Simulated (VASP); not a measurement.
Runs of VASP 6.6.1 on Te3As5. The structure is that of space group Pm-3m (No. 221), or close to it. The cells are those of the table. 

```tsv
task	cell	k mesh	cutoff (eV)	pressure (GPa)	relaxed volume (Å³/atom)
relaxation of cell and atoms	relaxed from a = 5.827 Å, 8 atoms	6 × 6 × 6	600	0.0	(a)
relaxation of cell and atoms	relaxed from a = 6.039 Å, 8 atoms	4 × 4 × 4	600	0.0	24.73
single point	a = 5.834 Å, 8 atoms	6 × 6 × 6	520	0.0	-
single point	a = 6.039 Å, 8 atoms	4 × 4 × 4	520	-5.6	-
single point	a = 5.827 Å, 8 atoms	4 × 4 × 4	520	0.0	-
```

Alike in all rows: level PBE; potentials or basis VASP PAW PBE potentials, release 64 (Te, As); no spin polarisation; smearing gaussian 0.1 eV.

Question: Fill in the values left out.

Answer: (a) 24.81.

Cost: 5 timed runs behind this (inputs of 8 atoms) took 66 s to 5.2 min of wall time each (median 2.2 min), on one MPI rank of Intel Xeon 6975P-C. The hosts were shared with other jobs.

Refining the calculation:

There is a warning in the output of some of the VASP runs behind these results:

```
Your highest band is occupied at some k-points! Unless you are
performing a calculation for an insulator or semiconductor, without
unoccupied bands, you have included TOO FEW BANDS!! Please increase
the parameter NBANDS in file INCAR to ensure that the highest band
is unoccupied at all k-points. It is always recommended to include
a few unoccupied bands to accelerate the convergence of
molecular-dynamics runs (even for insulators or semiconductors),
since the presence of unoccupied bands improves wavefunction
prediction and helps to suppress 'band-crossings'.
```

With so few bands the highest one wasn't always empty. A run without an empty band can't tell whether further states should be occupied, and if they should, its results are off.

Each run in the table below was done again with the change shown and all else as before. The warning no longer appears. No other runs are compared here.

| run | change | quantity | first run | second run |
| --- | --- | --- | --- | --- |
| Te3As5, PBE, 6×6×6 mesh, relaxed cell | NBANDS default → 37 | relaxed volume per atom (Å³) | 24.81 | 24.83 |
| Te3As5, PBE, 4×4×4 mesh, relaxed cell | NBANDS default → 37 | relaxed volume per atom (Å³) | 24.73 | 24.73 |
| Te3As5, PBE, 4×4×4 mesh, fixed geometry | NBANDS 32 → 45 | pressure (GPa) | -5.58 | -5.58 |

The values in the table hardly move, which could only be known by checking.

All runs used VASP 6.6.1, the later ones in a build with local bug fixes. The second runs took 60 s to 267 s each on one core of an Intel Xeon, on a shared host.

The runs were started with:

```sh
cat potpaw_PBE.64/Te/POTCAR potpaw_PBE.64/As/POTCAR > POTCAR
mpirun -np 1 vasp_std > vasp.out
```
